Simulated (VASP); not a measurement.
# Quasiparticle energies of NaF (Villiaumite) in VASP, part 4 of 5

How does the gap of NaF (Villiaumite) change from the starting functional to GW? The cell is of the rock-salt type, one of the forms listed for this formula. The start is a cell from a database of measured crystal structures.

VASP 6.6.1, plane waves and PAW; the level of theory is named at each step.

So far, quasiparticle gap on the mesh (eV): step 4 (evGW0, evGW0 on PBE) 11.4; step 5 (evGW, evGW on PBE) 12.5. Also gap on the k-mesh (eV): step 3 (empty bands, functional PBE) 6.30.

## Step 6: QPGW0

This step: QPGW0 on PBE; plane waves and PAW (Na_sv_GW, F_GW) (VASP 6.6.1).

Here the orbitals are updated too, by diagonalising a Hermitian self-energy in the bands up to NBANDSGW.

INCAR

```
SYSTEM = NaF
PREC = Accurate
ENCUT = 520
ISMEAR = 0
SIGMA = 0.01
LREAL = .FALSE.
GGA = PE
NBANDS = 168
ALGO = QPGW0
NELMGW = 4
ENCUTGW = 200
NOMEGA = 64
PRECFOCK = Fast
NBANDSGW = 24
LWAVE = .FALSE.
LCHARG = .FALSE.
```

POSCAR

```
NaF
1.0
    0.0000000000      2.3200000000      2.3200000000
    2.3200000000      0.0000000000      2.3200000000
    2.3200000000      2.3200000000      0.0000000000
Na F
1 1
Direct
    0.0000000000      0.0000000000      0.0000000000
    0.5000000000      0.5000000000      0.5000000000
```

KPOINTS

```
Automatic mesh
0
Gamma
4 4 4
0 0 0
```

Potentials, in the order of the species: Na_sv_GW and F_GW (PBE family, release 64).

Started as:

```
$ mpirun -np 8 vasp_std
```

The log of the run:

```text
[banner, memory and clock lines left out]
running    8 mpi-ranks, on    1 nodes
 distrk:  each k-point on    8 cores,    1 groups
 distr:  one band on    1 cores,    8 groups

 POSCAR found type information on POSCAR NaF
 POSCAR found :  2 types and       2 ions
 [... a notice as in an earlier step ...]

 [... a notice as in an earlier step ...]

 LDA part: xc-table for (Slater+PW92), standard interpolation
 found WAVECAR, reading the header
 POSCAR, INCAR and KPOINTS ok, starting setup
 FFT: planning ... GRIDC
 FFT: planning ... GRID_SOFT
 FFT: planning ... GRID
 reading WAVECAR
 the WAVECAR file was read successfully
 initial charge from wavefunction
 available memory per node:     79.65 GB, setting MAXMEM to     81562

 The Fermi energy was updated, please check that it is located mid-gap
 values below the HOMO (VB) or above the LUMO (CB) will cause erroneous energies
 E-fermi :   1.3116

 calculate exact exchange contribution
 the WAVEDER file was read successfully
energies w=
    0.000    0.000    1.199    0.000    2.396    0.000    3.588    0.000
    4.772    0.000    5.947    0.000    7.110    0.000    8.260    0.000
    9.397    0.000   10.519    0.000   11.626    0.000   12.718    0.000
   13.795    0.000   14.858    0.000   15.907    0.000   16.945    0.000
   17.971    0.000   18.987    0.000   19.996    0.000   20.998    0.000
   21.996    0.000   22.991    0.000   23.985    0.000   24.980    0.000
   25.980    0.000   26.985    0.000   27.999    0.000   29.025    0.000
   30.065    0.000   31.122    0.000   32.199    0.000   33.301    0.000
   34.431    0.000   35.593    0.000   36.792    0.000   38.034    0.000
   39.324    0.000   40.669    0.000   42.076    0.000   43.554    0.000
   45.113    0.000   46.763    0.000   48.519    0.000   50.394    0.000
   52.407    0.000   54.579    0.000   56.934    0.000   59.504    0.000
   62.325    0.000   65.441    0.000   68.907    0.000   72.795    0.000
   77.190    0.000   82.207    0.000   87.994    0.000   94.747    0.000
  102.738    0.000  112.342    0.000  124.103    0.000  138.835    0.000
  157.813    0.000  183.158    0.000  218.671    0.000  271.911    0.000
 responsefunction array rank=     176
 LDA part: xc-table for (Slater+PW92), standard interpolation

 min. memory requirement per mpi rank    160.1 MB, per node   1280.8 MB

 allocating   8 responsefunctions rank=   176
 shmem allocating  64 responsefunctions rank=   176
 response function shared by NCSHMEM nodes    1
 Doing            8  frequencies on each core in blocks of           64
NQ=   1    0.0000    0.0000    0.0000,
|.........|.........|.........|.........|.........|.........|.........|.........
 performed        228000 updates of chi_q(r,r)
[... 26 lines left out ...]
|.........|.........|.........|.........|.........|.........|.........|.........
 performed       3606000 updates of chi_q(r,r)
 total number of BLAS operations        730.88 Gflops
 resolving degeneracies of screened two electron integrals

 calculate QP shifts <psi_nk| G(iteration)W_0 |psi_nk>: iteration 1

 QP shifts <psi_nk| G(iteration)W_0 |psi_nk>: iteration 1
 NQ=           1  operations          48
 NQ=           2  operations           6
 NQ=           3  operations          12
 NQ=           4  operations           8
 NQ=           5  operations           2
 NQ=           6  operations           4
 NQ=           7  operations          16
 NQ=           8  operations           8
 allocating   8 responsefunctions rank=   176
 shmem allocating  64 responsefunctions rank=   176
 response function shared by NCSHMEM nodes    1
 Doing            8  frequencies on each core in blocks of           64
NQ=   1    0.0000    0.0000    0.0000,
|.........|.........|.........|.........|.........|.........|.........|.........
 performed        228000 updates of chi_q(r,r)
[... 20 lines left out ...]
 total number of BLAS operations        577.90 Gflops
NQ=   7    0.5000    0.5000    0.0000,
|.........|.........|.........|.........|.........|.........|.........|.........
 performed       3136000 updates of chi_q(r,r)
 total number of BLAS operations        639.32 Gflops
NQ=   8   -0.2500    0.5000    0.2500,
|.........|.........|.........|.........|.........|.........|.........|.........
 performed       3606000 updates of chi_q(r,r)
 total number of BLAS operations        730.88 Gflops
 resolving degeneracies of screened two electron integrals

 QP shifts <psi_nk| G(iteration)W_0 |psi_nk>: iteration 2
 NQ=           1  operations          48
 NQ=           2  operations           6
 NQ=           3  operations          12
 NQ=           4  operations           8
 NQ=           5  operations           2
 NQ=           6  operations           4
 NQ=           7  operations          16
 NQ=           8  operations           8
 allocating   8 responsefunctions rank=   176
 shmem allocating  64 responsefunctions rank=   176
 response function shared by NCSHMEM nodes    1
 Doing            8  frequencies on each core in blocks of           64
NQ=   1    0.0000    0.0000    0.0000,
|.........|.........|.........|.........|.........|.........|.........|.........
 performed        228000 updates of chi_q(r,r)
[... 3 lines left out ...]
 performed        746000 updates of chi_q(r,r)
 total number of BLAS operations        153.15 Gflops
NQ=   3    0.5000    0.0000    0.0000,
|.........|.........|.........|.........|.........|.........|.........|.........
 performed       1119000 updates of chi_q(r,r)
 total number of BLAS operations        225.87 Gflops
NQ=   4    0.2500    0.2500    0.0000,
|.........|.........|.........|.........|.........|.........|.........|.........
 performed       1581000 updates of chi_q(r,r)
 total number of BLAS operations        326.54 Gflops
NQ=   5    0.5000    0.2500    0.0000,
|.........|.........|.........|.........|.........|.........|.........|.........
 performed       2228000 updates of chi_q(r,r)
 total number of BLAS operations        455.89 Gflops
NQ=   6   -0.2500    0.2500    0.0000,
|.........|.........|.........|.........|.........|.........|.........|.........
 performed       2795000 updates of chi_q(r,r)
 total number of BLAS operations        577.90 Gflops
NQ=   7    0.5000    0.5000    0.0000,
|.........|.........|.........|.........|.........|.........|.........|.........
 performed       3136000 updates of chi_q(r,r)
 total number of BLAS operations        639.32 Gflops
NQ=   8   -0.2500    0.5000    0.2500,
|.........|.........|.........|.........|.........|.........|.........|.........
 performed       3606000 updates of chi_q(r,r)
 total number of BLAS operations        730.88 Gflops
 resolving degeneracies of screened two electron integrals

 QP shifts <psi_nk| G(iteration)W_0 |psi_nk>: iteration 3
 NQ=           1  operations          48
 NQ=           2  operations           6
 NQ=           3  operations          12
 NQ=           4  operations           8
 NQ=           5  operations           2
 NQ=           6  operations           4
 NQ=           7  operations          16
 NQ=           8  operations           8
 allocating   8 responsefunctions rank=   176
 shmem allocating  64 responsefunctions rank=   176
 response function shared by NCSHMEM nodes    1
 Doing            8  frequencies on each core in blocks of           64
NQ=   1    0.0000    0.0000    0.0000,
|.........|.........|.........|.........|.........|.........|.........|.........
 performed        228000 updates of chi_q(r,r)
 total number of BLAS operations         52.18 Gflops
NQ=   2    0.2500    0.0000    0.0000,
|.........|.........|.........|.........|.........|.........|.........|.........
 performed        746000 updates of chi_q(r,r)
 total number of BLAS operations        153.15 Gflops
NQ=   3    0.5000    0.0000    0.0000,
|.........|.........|.........|.........|.........|.........|.........|.........
 performed       1119000 updates of chi_q(r,r)
 total number of BLAS operations        225.87 Gflops
NQ=   4    0.2500    0.2500    0.0000,
|.........|.........|.........|.........|.........|.........|.........|.........
 performed       1581000 updates of chi_q(r,r)
 total number of BLAS operations        326.54 Gflops
NQ=   5    0.5000    0.2500    0.0000,
|.........|.........|.........|.........|.........|.........|.........|.........
 performed       2228000 updates of chi_q(r,r)
 total number of BLAS operations        455.89 Gflops
NQ=   6   -0.2500    0.2500    0.0000,
|.........|.........|.........|.........|.........|.........|.........|.........
 performed       2795000 updates of chi_q(r,r)
 total number of BLAS operations        577.90 Gflops
NQ=   7    0.5000    0.5000    0.0000,
|.........|.........|.........|.........|.........|.........|.........|.........
 performed       3136000 updates of chi_q(r,r)
 total number of BLAS operations        639.32 Gflops
NQ=   8   -0.2500    0.5000    0.2500,
|.........|.........|.........|.........|.........|.........|.........|.........
 performed       3606000 updates of chi_q(r,r)
 total number of BLAS operations        730.88 Gflops
 resolving degeneracies of screened two electron integrals

 QP shifts <psi_nk| G(iteration)W_0 |psi_nk>: iteration 4
 NQ=           1  operations          48
 NQ=           2  operations           6
 NQ=           3  operations          12
 NQ=           4  operations           8
 NQ=           5  operations           2
 NQ=           6  operations           4
 NQ=           7  operations          16
 NQ=           8  operations           8
 entering main loop
```

It took 14 min on 8 MPI ranks of AMD EPYC 7R43, shared host; peak memory 1.6 GiB.

From OUTCAR (step 6):

```text
   NELECT =      16.0000    total number of electrons

 E-fermi :   1.3116

 QP shifts <psi_nk| G(iteration)W_0 |psi_nk>: iteration 1
 k-point   1 :       0.0000    0.0000    0.0000
  band No. DFT-energies  QP-energies  QP-e(diag)   sigma(DFT)    Z            occupation
    ...
      5     -20.8010     -25.2551     -27.0951     -28.2569       0.8442       2.0000
      6      -1.8383      -4.6705      -4.6231      -5.3354       0.7963       2.0000
      7      -1.8383      -4.6705      -4.6231      -5.3354       0.7963       2.0000
      8      -1.8383      -4.6705      -4.6231      -5.3354       0.7963       2.0000
      9       4.4614       5.9674       5.9798       6.1686       0.8894       0.0000
     10      17.1118      18.6545      18.6545      18.8732       0.8759       0.0000
     11      17.1118      18.6545      18.6545      18.8732       0.8759       0.0000
     12      17.1118      18.6545      18.6545      18.8732       0.8759       0.0000
    ...

     23      45.6437      45.6437      45.6437      45.6437       1.0000       0.0000
     24      45.6437      45.6437      45.6437      45.6437       1.0000       0.0000

 k-point   2 :       0.2500    0.0000    0.0000
  band No. DFT-energies  QP-energies  QP-e(diag)   sigma(DFT)    Z            occupation
    ...
      5     -20.2911     -25.0020     -25.5093     -26.8729       0.7928       2.0000
      6      -2.7273      -5.6997      -5.6677      -6.4230       0.7956       2.0000
      7      -1.9674      -4.8258      -4.7803      -5.5043       0.7953       2.0000
      8      -1.9674      -4.8258      -4.7803      -5.5043       0.7953       2.0000
      9       6.3172       7.9755       7.9993       8.2333       0.8779       0.0000
     10      13.3031      14.8165      14.8587      15.0909       0.8701       0.0000
     11      17.8721      19.5575      19.5742      19.8230       0.8725       0.0000
     12      17.8721      19.5575      19.5742      19.8230       0.8725       0.0000
    ...

 QP shifts <psi_nk| G(iteration)W_0 |psi_nk>: iteration 2
 k-point   1 :       0.0000    0.0000    0.0000
  band No. DFT-energies  QP-energies  QP-e(diag)   sigma(DFT)    Z            occupation
    ...
      5     -25.2551     -26.5660     -26.5562     -26.9401       0.7722       2.0000
      6      -4.6705      -5.4478      -5.4456      -5.6382       0.8009       2.0000
      7      -4.6705      -5.4478      -5.4456      -5.6382       0.8009       2.0000
      8      -4.6705      -5.4478      -5.4456      -5.6382       0.8009       2.0000
      9       5.9674       6.0555       6.0430       6.0523       0.8915       0.0000
     10      18.6545      18.8152      18.8152      18.8376       0.8778       0.0000
     11      18.6545      18.8152      18.8152      18.8376       0.8778       0.0000
     12      18.6545      18.8152      18.8152      18.8376       0.8778       0.0000
    ...

 QP shifts <psi_nk| G(iteration)W_0 |psi_nk>: iteration 3
 k-point   1 :       0.0000    0.0000    0.0000
  band No. DFT-energies  QP-energies  QP-e(diag)   sigma(DFT)    Z            occupation
    ...
      5     -26.5660     -27.1034     -27.0903     -27.2228       0.7984       2.0000
      6      -5.4478      -5.8331      -5.8326      -5.9273       0.8023       2.0000
      7      -5.4478      -5.8331      -5.8325      -5.9273       0.8023       2.0000
      8      -5.4478      -5.8331      -5.8325      -5.9273       0.8023       2.0000
      9       6.0555       6.0726       6.0473       6.0463       0.8924       0.0000
     10      18.8152      18.8531      18.8531      18.8584       0.8782       0.0000
     11      18.8152      18.8531      18.8531      18.8584       0.8782       0.0000
     12      18.8152      18.8531      18.8531      18.8584       0.8782       0.0000
    ...

 QP shifts <psi_nk| G(iteration)W_0 |psi_nk>: iteration 4
 k-point   1 :       0.0000    0.0000    0.0000
  band No. DFT-energies  QP-energies  QP-e(diag)   sigma(DFT)    Z            occupation
    ...
      5     -27.1034     -27.2824     -27.2694     -27.3125       0.7937       2.0000
      6      -5.8331      -5.9769      -5.9755      -6.0107       0.8016       2.0000
      7      -5.8331      -5.9769      -5.9755      -6.0107       0.8016       2.0000
      8      -5.8331      -5.9769      -5.9755      -6.0107       0.8016       2.0000
      9       6.0726       6.0940       6.0712       6.0710       0.8932       0.0000
     10      18.8531      18.8769      18.8769      18.8802       0.8782       0.0000
     11      18.8531      18.8769      18.8769      18.8802       0.8782       0.0000
     12      18.8531      18.8769      18.8769      18.8802       0.8782       0.0000
    ...

[... 16 parts as in an earlier step ...]

[... 29 further parts left out ...]
```

This step gave:

| Property | Result |
| --- | --- |
| quasiparticle gap on the mesh | 12.07 eV |
| smallest direct quasiparticle gap on the mesh | 12.07 eV |

QP gap by iteration, by row:

```
iteration  gap (eV)  direct gap (eV)
        1     10.64            10.64
        2      11.5             11.5
        3     11.91            11.91
        4     12.07            12.07
```

GW takes the gap from 6.300 to 12.071 eV. That is +689 meV against evGW0 on PBE. The last pass still moved it by +165 meV. The value holds for 168 bands, ENCUTGW = 200 eV and this mesh, and isn't shown to be converged in them.

## Step 7: Orbitals for another starting point

This step: PBE; plane waves and PAW (Na_sv_GW, F_GW) (VASP 6.6.1).

A hybrid converges faster from good orbitals, so a cheap PBE run writes WAVECAR first.

INCAR

```
SYSTEM = NaF
PREC = Accurate
ENCUT = 520
EDIFF = 1E-05
NELM = 100
ISMEAR = 0
SIGMA = 0.01
LREAL = .FALSE.
ALGO = Normal
GGA = PE
NBANDS = 14
LORBIT = 11
LWAVE = .TRUE.
LCHARG = .FALSE.
KPAR = 8
```

POSCAR is that of step 6.

KPOINTS is that of step 6.

Started as:

```
$ mpirun -np 8 vasp_std
```

The log of the run:

```text
[banner, memory and clock lines left out]
running    8 mpi-ranks, on    1 nodes
 distrk:  each k-point on    1 cores,    8 groups
 distr:  one band on    1 cores,    1 groups

 POSCAR found type information on POSCAR NaF
 POSCAR found :  2 types and       2 ions
 [... a notice as in an earlier step ...]

 LDA part: xc-table for (Slater+PW92), standard interpolation
 POSCAR, INCAR and KPOINTS ok, starting setup
 FFT: planning ... GRIDC
 FFT: planning ... GRID_SOFT
 FFT: planning ... GRID
 WAVECAR not read
 entering main loop
       N       E                     dE             d eps       ncg     rms          rms(c)
[... 10 cycles as in an earlier step ...]
DAV:  11    -0.106500647142E+02    0.32483E-05   -0.11039E-05   218   0.565E-02
   1 F= -.10650065E+02 E0= -.10650065E+02  d E =0.000000E+00
 writing wavefunctions
```

It took 5 s on 8 MPI ranks; peak memory 0.84 GiB; 24 s of CPU time.

OUTCAR, selected parts (step 7):

```text
   NELECT =      16.0000    total number of electrons

 E-fermi :  -1.6217

 k-point     1 :       0.0000    0.0000    0.0000
  band No.  band energies     occupation
    ...
      4     -20.8018      2.00000
      5     -20.8018      2.00000
      6      -1.8388      2.00000
      7      -1.8388      2.00000
      8      -1.8388      2.00000
      9       4.4602      0.00000
     10      17.1113      0.00000
     11      17.1113      0.00000
     12      17.1113      0.00000
     13      19.9924      0.00000
    ...

  Total       -0.1452994     -0.1452994     -0.1452994     -0.0000000      0.0000000     -0.0000000
  in kB       -9.3213823     -9.3213823     -9.3213823     -0.0000000      0.0000000     -0.0000000
  external PRESSURE =      -9.3213823 kB  Pullay stress =       0.0000000 kB

 POSITION                                       TOTAL-FORCE (eV/Angst)
 -----------------------------------------------------------------------------------
      0.00000      0.00000      0.00000         0.000000      0.000000     -0.000000
      2.32000      2.32000      2.32000         0.000000      0.000000      0.000000
 -----------------------------------------------------------------------------------
    total drift:                                0.000000     -0.000000      0.000000

  FREE ENERGIE OF THE ION-ELECTRON SYSTEM (eV)
  ---------------------------------------------------
  free  energy   TOTEN  =       -10.6500647142 eV

  energy  without entropy=      -10.6500647142  energy(sigma->0) =      -10.65006471

[... 9 parts as in an earlier step ...]

[... 8 further parts left out ...]
```

This step gave:

* Fermi energy: -1.622 eV
* pressure: -0.9321 GPa
* gap on the k-mesh: 6.299 eV
* least direct gap on the k-mesh: 6.299 eV

The run ends at a pressure of -0.93 GPa.

## Rerun on a finer frequency grid

The main run discussed here is shown in an earlier part, not in this one.

VASP gave no warning about it, but the frequency grid of the run of evGW0 on PBE for NaF with 168 bands and a gap of 11.382 eV is coarse. NOMEGA = 64 has to cover frequencies up to 272 eV, and near 10 eV its points are 1.12 eV apart. Unless CSHIFT is set, fewer frequencies also mean a wider broadening of the response, and a wide broadening shifts the quasiparticle levels.

The cure is more frequencies, with the end of the grid's dense part (OMEGAMAX) set by hand. CSHIFT is fixed as well, or the broadening would change with every grid. After a fresh ground state and empty bands, the GW step runs with these changes:

```diff
-NOMEGA = 64
+NOMEGA = 384
+MAXMEM = 1400
+OMEGAMAX = 30
+CSHIFT = 0.2
```

MAXMEM only caps each rank's memory. Started by `mpirun -np 8 vasp_std`, it gives these band edges in OUTCAR:

```text
 k-point   1 :       0.0000    0.0000    0.0000
  band No. old QP-enery  QP-energies   sigma(KS)   T+V_ion+V_H  V^pw_x(r,r')   Z            occupation Imag(sigma)
    ...
      8      -5.2449      -5.2633     -25.7447      20.4768     -30.1699       0.8003       2.0000       0.0256
      9       6.0951       6.0951      -7.7526      13.8477      -5.0043       0.8960       0.0000      -0.0244
```

One finer run alone wouldn't show convergence, so it is part of a series:

| run | NOMEGA | OMEGAMAX (eV) | CSHIFT (eV) | spacing near 10 eV (eV) | gap (eV) | wall time |
| --- | --- | --- | --- | --- | --- | --- |
| first run | 64 | default | default | 1.12 | 11.382 | 5.5 min |
| the same again | 64 | default | default | 1.12 | 11.382 | 72 s |
| test | 192 | 30 | 0.4 | 0.30 | 11.369 | 100 s |
| test | 192 | 30 | 0.2 | 0.30 | 11.356 | 82 s |
| rerun | 384 | 30 | 0.2 | 0.15 | 11.358 | 2.1 min |

Doubling the grid from 192 to 384 points moves the gap by 3 meV. Halving the broadening from 0.4 to 0.2 eV moves it by 14 meV. The rerun is thus converged in the frequency integration to about 0.02 eV. Differences are taken before rounding. The first run was on 8 MPI ranks of AMD EPYC 7R43 (Zen 3), shared host. The new runs used another build of VASP 6.6.1, on 8 MPI ranks of AMD EPYC (Zen 3) in a virtual machine, shared host.

Each of these GW runs was repeated in this way:

| run | first gap (eV) | rerun (eV) | change (eV) | NOMEGA | last doubling (eV) | wall time, on various hosts |
| --- | --- | --- | --- | --- | --- | --- |
| evGW0 on PBE | 11.382 | 11.358 | -0.023 | 64 → 384 | +0.003 | 5.5 min (8 ranks) → 2.1 min (8 ranks) |
| evGW on PBE | 12.479 | 12.480 | +0.001 | 64 → 384 | +0.001 | 5 min (8 ranks) → 2.2 min (8 ranks) |
| QPGW0 on PBE (step 6) | 12.071 | 12.126 | +0.055 | 64 → 384 | -0.009 | 14 min (8 ranks) → 2.7 min (8 ranks) |

The gaps move by -0.023 to +0.055 eV. The reruns' values replace the first ones, but for the doubts below. Any other number above that rests on the quasiparticle levels is still that of the coarse grid. The reruns keep the bands, response cutoff and k mesh of the first, so they say nothing about convergence in those.

- EvGW on PBE. The last of its 4 passes still moves the gap by 0.09 eV, so it hasn't reached self-consistency.
- QPGW0 on PBE (step 6). Iterated levels are sensitive to grid and broadening: over the finer runs of its series the gap ranges from 12.08 to 14.23 eV, so the rerun's is at least that uncertain. The last of its 4 passes still moves the gap by 0.05 eV, so it hasn't reached self-consistency.

(Continued in part 5 of 5.)

[Lines on the potential files, build, host, timing and source positions are cut from VASP's logs without a mark.]

[Logs are printed without paths, hosts, clocks, repeated set-up lines and the standing remarks that a program may print on its own settings, such as how far it seeks lower states.]

[Hosts, paths, dates, database ids (printed as entryN), source tags and the programs' standing remarks are cut or masked in the printed files.]

[Pressures printed for these runs are not shown converged in the cutoff: they can be off by several GPa and have the wrong sign.]
